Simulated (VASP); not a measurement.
# TaN (Fm-3m) in VASP: vibrations by perturbation theory with LDA

Aim: the vibrations by perturbation theory of TaN with LDA.

Program: VASP 6.6.1. These are calculated values, not measurements. Logs are shortened: lines on timing, memory, paths and dates and some standing lists are left out, and cuts for length are marked.

**1. The cell of the first run**

The structure is cubic, space group Fm-3m (No. 225). Conventional cell: a = 4.349 Å, b = 4.349 Å, c = 4.349 Å, α = 90.00°, β = 90.00°, γ = 90.00°. Ta (site symmetry m-3m) has 6 N at 2.17 Å within 2.9 Å. N (site symmetry m-3m) has 6 Ta at 2.17 Å within 2.9 Å.

**2. Vibrations by perturbation theory, LDA**

The input, INCAR:

```
PREC = Accurate
ENCUT = 600
EDIFF = 1E-8
ISMEAR = -1
SIGMA = 0.15
LREAL = False
LASPH = True
NELM = 120
ALGO = Normal
ISIF = 2
LWAVE = False
LCHARG = False
GGA = CA
IBRION = 8
NSW = 1
GGA_COMPAT = False
```

The input, KPOINTS:

```
Automatic mesh
0
Gamma
  16 16 16
```

The input, POSCAR:

```
TaN
1.0
    0.0000000000      2.1747134692      2.1747134692
    2.1747134692      0.0000000000      2.1747134692
    2.1747134692      2.1747134692      0.0000000000
Ta N
1 1
Direct
    0.5000000000      0.5000000000      0.5000000000
    0.0000000000      0.0000000000      0.0000000000
```

Potentials or basis: VASP PAW LDA potentials, release 64 (Ta_pv, N).

Run with:

```console
cat potpaw_LDA.64/Ta_pv/POTCAR potpaw_LDA.64/N/POTCAR > POTCAR
mpirun -np 1 vasp_std > vasp.out
```

OUTCAR:

```text
PREC = Accurate
   ENCUT = 600
   EDIFF = 1E-8
   ISMEAR = -1
   LREAL = False
   LASPH = True
   NELM = 120
   ISIF = 2
   GGA = CA
   IBRION = 8
   NSW = 1

 ion  position               nearest neighbor table
   1  0.500  0.500  0.500-   2 2.17   2 2.17   2 2.17   2 2.17   2 2.17   2 2.17
   2  0.000  0.000  0.000-   1 2.17   1 2.17   1 2.17   1 2.17   1 2.17   1 2.17

  LATTYP: Found a face centered cubic cell.
 ALAT       =     4.3494269384

  Lattice vectors:

 A1 = (   0.0000000000,   2.1747134692,   2.1747134692)
 A2 = (   2.1747134692,   0.0000000000,   2.1747134692)
 A3 = (   2.1747134692,   2.1747134692,   0.0000000000)

Analysis of symmetry for initial positions (statically):
=====================================================================
 Subroutine PRICEL returns:
 Original cell was already a primitive cell.

 Routine SETGRP: Setting up the symmetry group for a
 face centered cubic supercell.

 Subroutine GETGRP returns: Found 48 space group operations
 (whereof 48 operations were pure point group operations)
 out of a pool of 48 trial point group operations.

The static configuration has the point symmetry O_h .

Analysis of symmetry for dynamics (positions and initial velocities):
=====================================================================
 Subroutine PRICEL returns:
 Original cell was already a primitive cell.

 Routine SETGRP: Setting up the symmetry group for a
 face centered cubic supercell.

 Subroutine GETGRP returns: Found 48 space group operations
 (whereof 48 operations were pure point group operations)
 out of a pool of 48 trial point group operations.

The dynamic configuration has the point symmetry O_h .

 Subroutine INISYM returns: Found 48 space group operations
 (whereof 48 operations are pure point group operations),
 and found     1 'primitive' translations

----------------------------------------------------------------------------------------

[... 519 lines left out ...]
  external PRESSURE =      20.1171340 kB  Pullay stress =       0.0000000 kB

 VOLUME and BASIS-vectors are now :
 -----------------------------------------------------------------------------
  energy-cutoff  :      600.00
  volume of cell :       20.57
      direct lattice vectors                 reciprocal lattice vectors
     0.000000000  2.174713469  2.174713469    -0.229915346  0.229915346  0.229915346
     2.174713469  0.000000000  2.174713469     0.229915346 -0.229915346  0.229915346
     2.174713469  2.174713469  0.000000000     0.229915346  0.229915346 -0.229915346

 POSITION                                       TOTAL-FORCE (eV/Angst)
 -----------------------------------------------------------------------------------
      2.17471      2.17471      2.17471         0.000000     -0.000000     -0.000000
      0.00000      0.00000      0.00000        -0.000000      0.000000      0.000000
 -----------------------------------------------------------------------------------
    total drift:                                0.000000      0.000000      0.000000

  FREE ENERGIE OF THE ION-ELECTRON SYSTEM (eV)
  ---------------------------------------------------
  free  energy   TOTEN  =       -24.1780217869 eV

  energy  without entropy=      -24.1182423424  energy(sigma->0) =      -24.14813206

[... ionic steps 2 to 3 ...]

--------------------------------------- Ionic step        4  -------------------------------------------

------------------------ aborting loop because EDIFF is reached ----------------------------------------

[... ionic steps 5 to 6 ...]

--------------------------------------- Ionic step        7  -------------------------------------------

 Free energy of the ion-electron system (eV)
  ---------------------------------------------------
  ---------------------------------------------------
  free energy    TOTEN  =        -0.23141118 eV

  energy without entropy =       -0.23141118

------------------------ aborting loop because EDIFF is reached ----------------------------------------

 INTERNAL STRAIN TENSOR  FOR ION    2  DIRECTION 1   (eV/Angst):
 -----------------------------------------------------------------------------
     0.04461  0.00000  0.00000
     0.00000 -0.02056  0.00000
    -0.00000  0.00000 -0.02056

 INTERNAL STRAIN TENSOR FOR ION    2 for displacements in x,y,z  (eV/Angst):
          X           Y           Z          XY          YZ          ZX
  --------------------------------------------------------------------------------
  x     0.00000     0.00000     0.00000     0.00000     0.00000     0.00000
  y     0.00000     0.00000     0.00000     0.00000     0.00000     0.00000
  z     0.00000     0.00000     0.00000     0.00000     0.00000     0.00000

 SECOND DERIVATIVES (NOT SYMMETRIZED)
 ------------------------------------
               1X          1Y          1Z          2X          2Y          2Z
  1X    -8.766254    0.000000    0.000000    8.766254    0.000000    0.000000
  1Y     0.000000   -8.766254    0.000000    0.000000    8.766254    0.000000
  1Z     0.000000    0.000000   -8.766254    0.000000    0.000000    8.766254
  2X     8.764598    0.000000    0.000000   -8.764598    0.000000    0.000000
  2Y     0.000000    8.764598    0.000000    0.000000   -8.764598    0.000000
  2Z     0.000000    0.000000    8.764598    0.000000    0.000000   -8.764598

 Eigenvectors and eigenvalues of the dynamical matrix
 ----------------------------------------------------

   1 f  =   12.838780 THz    80.668435 2PiTHz  428.255608 cm-1    53.096904 meV
             X         Y         Z           dx          dy          dz
      2.174713  2.174713  2.174713     0.000000   -0.268014   -0.000000
      0.000000  0.000000  0.000000    -0.000000    0.963415   -0.000000
[... 21 lines left out ...]
   6 f/i=    0.000313 THz     0.001968 2PiTHz    0.010448 cm-1     0.001295 meV
             X         Y         Z           dx          dy          dz
      2.174713  2.174713  2.174713     0.018588   -0.275769   -0.922916
      0.000000  0.000000  0.000000     0.005171   -0.076716   -0.256747

--------------------------------------------------------------------------------------------------------

 ELASTIC MODULI CONTR FROM IONIC RELAXATION (kBar)
 Direction    XX          YY          ZZ          XY          YZ          ZX
 --------------------------------------------------------------------------------
 XX           0.0000      0.0000      0.0000      0.0000      0.0000      0.0000
 YY           0.0000      0.0000      0.0000      0.0000      0.0000      0.0000
 ZZ           0.0000      0.0000      0.0000      0.0000      0.0000      0.0000
 XY           0.0000      0.0000      0.0000      0.0000      0.0000      0.0000
 YZ           0.0000      0.0000      0.0000      0.0000      0.0000      0.0000
 ZX           0.0000      0.0000      0.0000      0.0000      0.0000      0.0000
 --------------------------------------------------------------------------------
```

It took 9.7 min on 1 thread of Intel Xeon 8481C, shared host; peak memory 0.37 GiB.

Results:

| Quantity | Value |
| --- | --- |
| Highest phonon frequency at Γ | 428 cm⁻¹ |

Phonon frequencies in cm⁻¹ (negative: imaginary):
```tsv
q point	frequencies
(0.000, 0.000, 0.000)	0 0 0 428 428 428
```

Caveat: the cell stands under pressure or tension, which shifts response properties; spin-orbit coupling is left out, which moves the levels of the heavy elements.

A closer look at the VASP input:

The output of the VASP run above holds a warning:

```
Your highest band is occupied at some k-points! Unless you are
performing a calculation for an insulator or semiconductor, without
unoccupied bands, you have included TOO FEW BANDS!! Please increase
the parameter NBANDS in file INCAR to ensure that the highest band
is unoccupied at all k-points. It is always recommended to include
a few unoccupied bands to accelerate the convergence of
molecular-dynamics runs (even for insulators or semiconductors),
since the presence of unoccupied bands improves wavefunction
prediction and helps to suppress 'band-crossings'.
```

With 12 bands the highest one wasn't always empty. A run without an empty band can't tell whether further states should be occupied, and if they should, its results are off.

So the calculation was run again with this line in the INCAR, and nothing else changed:

```
NBANDS = 18
```

The warning no longer appears.

|  | first run | second run |
| --- | --- | --- |
| lowest mode of the calculated cell (cm⁻¹) | 0 | 0 |
| highest mode of the calculated cell (cm⁻¹) | 428 | 428 |

Here the values hardly move, which could only be known by checking.

Both runs used VASP 6.6.1, the later one in a build with local bug fixes. The second took 240 s on one core of an Intel Xeon 6975P-C, on a shared host.
